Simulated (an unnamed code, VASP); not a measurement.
# ZnF2: VASP beside the unnamed code, part 2 of 2

Aim: how closely do two programs agree when they are given the same cell, functional and k mesh? Of the first pair: The structure shown is the start of the unnamed-code relaxation below; VASP solves that cell, so the two are compared at the walk's first step.

VASP 6.6.1 and the unnamed code.

So far: The starting structure; the unnamed code: relaxation, PBE; VASP: single point, PBE, start cell, pair 1.

## 3. VASP: single point, PBE, start cell, pair 1 (continued)

Level of this step: PBE; plane waves and PAW (Zn, F) (VASP).

Numbers of over 12 decimals in the logs are rounded to 6 here.

OUTCAR, selected parts (step 3):

```text
ion  position               nearest neighbor table
   1  0.000  0.000  0.336-   3 1.71   2 1.71   3 1.71   2 1.71
   2  0.500  0.000  0.372-   1 1.71   1 1.71
   3  0.000  0.500  0.300-   1 1.71   1 1.71

  LATTYP: Found a simple tetragonal cell.
 ALAT       =     2.7806750000
 C/A-ratio  =    10.0009648736

 Subroutine GETGRP returns: Found  8 space group operations
 (whereof  4 operations were pure point group operations)

The static configuration has the point symmetry C_2v.
 The point group associated with its full space group is D_2d.

 Found     15 irreducible k-points:

   k-points           NKPTS =     15   k-points in BZ     NKDIM =     15   number of bands    NBANDS=     19

   dimension x,y,z NGX =    24 NGY =   24 NGZ =  210
   dimension x,y,z NGXF=    48 NGYF=   48 NGZF=  420

   ENCUT  =  520.0 eV  38.22 Ry    6.18 a.u.   5.17  5.17 51.71*2*pi/ulx,y,z

   NELECT =      26.0000    total number of electrons

 k-points in reciprocal lattice and weights: Automatic mesh
   0.00000000  0.00000000  0.00000000       0.016
   0.12500000  0.00000000  0.00000000       0.062
   0.25000000  0.00000000  0.00000000       0.062
   0.37500000  0.00000000  0.00000000       0.062
   0.50000000  0.00000000  0.00000000       0.031
   0.12500000  0.12500000  0.00000000       0.062
   0.25000000  0.12500000  0.00000000       0.125
   0.37500000  0.12500000  0.00000000       0.125
   0.50000000  0.12500000  0.00000000       0.062
[...]
0.50000000  0.37500000  0.00000000       0.062
   0.50000000  0.50000000  0.00000000       0.016

 dipolmoment           0.000000      0.000000      0.000000 electrons x Angstroem

 average (electrostatic) potential at core
       1 -42.9333       2 -85.3491       3 -85.3491

 E-fermi :  -4.5843

 k-point     1 :       0.0000    0.0000    0.0000
  band No.  band energies     occupation
    ...
      9      -9.8866      2.00000
     10      -9.1255      2.00000
     11      -7.3032      2.00000
     12      -6.7642      2.00000
     13      -6.7642      2.00000
     14      -2.4043      0.00000
     15       0.3969      0.00000
     16       1.0552      0.00000
     17       1.3050      0.00000
     18       1.4440      0.00000
    ...

 k-point     2 :       0.1250    0.0000    0.0000
  band No.  band energies     occupation
    ...
      9      -9.4295      2.00000
     10      -9.2125      2.00000
     11      -7.3361      2.00000
     12      -7.0428      2.00000
     13      -6.8052      2.00000
     14      -1.9171      0.00000
     15       0.7376      0.00000
     16       1.3553      0.00000
     17       1.5984      0.00000
     18       1.7593      0.00000
    ...

 k-point     3 :       0.2500    0.0000    0.0000
  band No.  band energies     occupation
    ...
      9      -9.4967      2.00000
     10      -8.8673      2.00000
     11      -7.5648      2.00000
     12      -7.4188      2.00000
     13      -6.9279      2.00000
     14      -0.6914      0.00000
     15       1.6570      0.00000
     16       2.2485      0.00000
     17       2.4730      0.00000
     18       2.6828      0.00000
    ...

  Total       13.9027442     13.9027442     11.0265772      0.0000000      0.0000000      0.0000000
  in kB      103.5901628    103.5901628     82.1596739      0.0000000      0.0000000      0.0000000
  external PRESSURE =      96.4466665 kB  Pullay stress =       0.0000000 kB

  energy-cutoff  :      520.00
  volume of cell :      215.03
      direct lattice vectors                 reciprocal lattice vectors
     2.780675000  0.000000000  0.000000000     0.359624911  0.000000000  0.000000000
     0.000000000  2.780675000  0.000000000     0.000000000  0.359624911  0.000000000
     0.000000000  0.000000000 27.809433000     0.000000000  0.000000000  0.035959022

 POSITION                                       TOTAL-FORCE (eV/Angst)
 -----------------------------------------------------------------------------------
      0.00000      0.00000      9.33375         0.000000      0.000000      0.000000
      1.39034      0.00000     10.33611         0.000000      0.000000      5.549075
      0.00000      1.39034      8.33139         0.000000      0.000000     -5.549075
 -----------------------------------------------------------------------------------
    total drift:                                0.000749      0.000749      0.000006

  FREE ENERGIE OF THE ION-ELECTRON SYSTEM (eV)
  ---------------------------------------------------
  free  energy   TOTEN  =        -8.8782742870 eV

  energy  without entropy=       -8.8782742870  energy(sigma->0) =       -8.87827429

 vacuum level on the upper side and lower side of the slab         1.167         1.167

 total charge
# of ion       s       p       d       tot
------------------------------------------
    1        0.531   0.833  10.170  11.534
    2        1.741   4.446   0.000   6.187
    3        1.741   4.446   0.000   6.187
--------------------------------------------------
tot          4.013   9.725  10.170  23.908

[... 3 further parts left out ...]
```

The gap is read on the k-mesh alone, so it is an upper bound where the band edges lie off the mesh.

## 4. Comparison

Known differences besides the potentials themselves: the unnamed code cuts the interaction across the vacuum, VASP repeats the sheet with a dipole correction (LDIPOL); the cutoff is 420 eV in the unnamed code and 520 eV in VASP. Total energies have different zeros and are not compared.

Forces (eV/Å; atoms numbered as in POSCAR):

```tsv
atom	unnamed code x, y, z	VASP x, y, z
Zn1	0.000, 0.000, 0.000	0.000, 0.000, 0.000
F2	0.000, 0.000, 5.294	0.000, 0.000, 5.549
F3	0.000, 0.000, -5.294	0.000, 0.000, -5.549
```

The forces differ by 120 meV/Å r.m.s., which is 4.6 % of the r.m.s. force of 2.616 eV/Å (both taken over all components). Where the cell holds vacuum, a pressure given here is an average over it and none of the material.

## 5. The unnamed code: relaxation, PBE

This run makes the geometry at which the two programs are then compared.

The structure compared here is the end of the unnamed-code relaxation.

This is the run of step 2 again, met here at its other cell.

## 6. VASP: single point, PBE, relaxed cell, pair 2

The same cell, functional, mesh and smearing now go to VASP, with its own data sets.

INCAR reads:

```
SYSTEM = ZnF2
PREC = Accurate
ENCUT = 520
EDIFF = 1E-06
NELM = 120
ISMEAR = -1
SIGMA = 0.05
LREAL = .FALSE.
ALGO = Normal
GGA = PE
NBANDS = 19
LORBIT = 11
LWAVE = .FALSE.
LCHARG = .FALSE.
ISIF = 2
LDIPOL = .TRUE.
IDIPOL = 3
DIPOL = 0.5 0.5 0.336
LVHAR = .TRUE.
LASPH = .TRUE.
GGA_COMPAT = .FALSE.
EFERMI = MIDGAP
NELMDL = -8
KPAR = 2
```

POSCAR reads:

```
ZnF2
1.0
    3.4058883806      0.0000000000      0.0000000000
    0.0000000000      3.4058883806      0.0000000000
    0.0000000000      0.0000000000     27.8094325312
Zn F
1 2
Direct
    0.0000000000      0.0000000000      0.3356325229
    0.5000000000      0.0000000000      0.3686299991
    0.0000000000      0.5000000000      0.3026350466
```

KPOINTS reads:

```
Automatic mesh
0
Gamma
8 8 1
0 0 0
```

The projector-augmented-wave data sets are Zn and F (PBE family, release 64).

On the command line:

```bash
mpirun -np 2 vasp_std
```

Log:

```text
[... set-up lines as in an earlier step ...]
 entering main loop
       N       E                     dE             d eps       ncg     rms          rms(c)
DAV:   1     0.224189036596E+03    0.22419E+03   -0.99536E+03   602   0.102E+03
DAV:   2     0.184116123211E+02   -0.20578E+03   -0.19698E+03   794   0.245E+02
DAV:   3    -0.123873133557E+02   -0.30799E+02   -0.30734E+02   671   0.116E+02
DAV:   4    -0.129708795385E+02   -0.58357E+00   -0.58327E+00   704   0.187E+01
[...]
DAV:  20    -0.112111113045E+02   -0.91894E-05   -0.32251E-06   605   0.564E-02    0.205E-03
DAV:  21    -0.112111135793E+02   -0.22748E-05   -0.85552E-07   558   0.157E-02    0.210E-03
DAV:  22    -0.112111140460E+02   -0.46667E-06   -0.43940E-07   570   0.206E-02
   1 F= -.11211114E+02 E0= -.11211114E+02  d E =-.491973E-20
```

Parts of OUTCAR (step 6):

```text
  Total        0.2287995      0.2287995      0.0647661      0.0000000      0.0000000      0.0000000
  in kB        1.1363517      1.1363517      0.3216662      0.0000000      0.0000000      0.0000000
  external PRESSURE =       0.8647899 kB  Pullay stress =       0.0000000 kB

 POSITION                                       TOTAL-FORCE (eV/Angst)
 -----------------------------------------------------------------------------------
      0.00000      0.00000      9.33375         0.000000      0.000000      0.000000
      1.70294      0.00000     10.25139         0.000000      0.000000      0.079551
      0.00000      1.70294      8.41611         0.000000      0.000000     -0.079551
 -----------------------------------------------------------------------------------
    total drift:                               -0.000000      0.000000      0.000055

  FREE ENERGIE OF THE ION-ELECTRON SYSTEM (eV)
  ---------------------------------------------------
  free  energy   TOTEN  =       -11.2111140460 eV

  energy  without entropy=      -11.2111140460  energy(sigma->0) =      -11.21111405

[... 1 part as in an earlier step ...]

[... 2 further parts left out ...]
[key lines of the parts left out:]
E-fermi :  -5.7367
```

## 7. Differences

Compared:

```tsv
quantity	unnamed code	VASP	difference
gap on the k mesh (eV)	4.454	4.409	+0.045
```

Forces (eV/Å; atoms numbered as in POSCAR):

```tsv
atom	unnamed code x, y, z	VASP x, y, z
Zn1	0.000, 0.000, 0.000	0.000, 0.000, 0.000
F2	0.000, 0.000, -0.001	0.000, 0.000, 0.080
F3	0.000, 0.000, 0.001	0.000, 0.000, -0.080
```

The forces differ by 38 meV/Å r.m.s., where the r.m.s. force is 0.000 eV/Å in the unnamed code and 0.038 eV/Å in VASP: the atoms lie near their places of rest in the unnamed code, so a percentage would say little (all taken over all components). A gap on the mesh is an upper bound, since the band edges may lie between its points. Where the cell holds vacuum, a pressure given here is an average over it and none of the material.

## 8. Summary of results

| Property | Result |
| --- | --- |
| r.m.s. force difference (single point, PBE, start cell, pair 1) | 4.6 % of the r.m.s. force |
| r.m.s. force difference (single point, PBE, relaxed cell, pair 2) | 38 meV/Å |
| difference in gap on the k mesh (single point, PBE, relaxed cell, pair 2) | 0.045 eV |

In words: The r.m.s. force difference is 38 meV/Å (single point, PBE, relaxed cell, pair 2), beyond the 12 meV/Å picked in this series as the mark of a large difference. What causes the difference of the single point, PBE, start cell, pair 1 pair stays open here. What causes the difference of the single point, PBE, relaxed cell, pair 2 pair stays open here. 1 further pair of this series is not shown here. How closely two codes agree says nothing of how well the functional describes the real material.

[Lines on the potential files, build, host, timing and source positions are cut from VASP's logs without a mark.]

[Logs are printed without paths, hosts, clocks, repeated set-up lines and the standing remarks that a program may print on its own settings, such as how far it seeks lower states.]

[Hosts, paths, dates, database ids (printed as entryN), source tags and the programs' standing remarks are cut or masked in the printed files.]

[VASP runs that did not converge can be left out without a line of their own.]
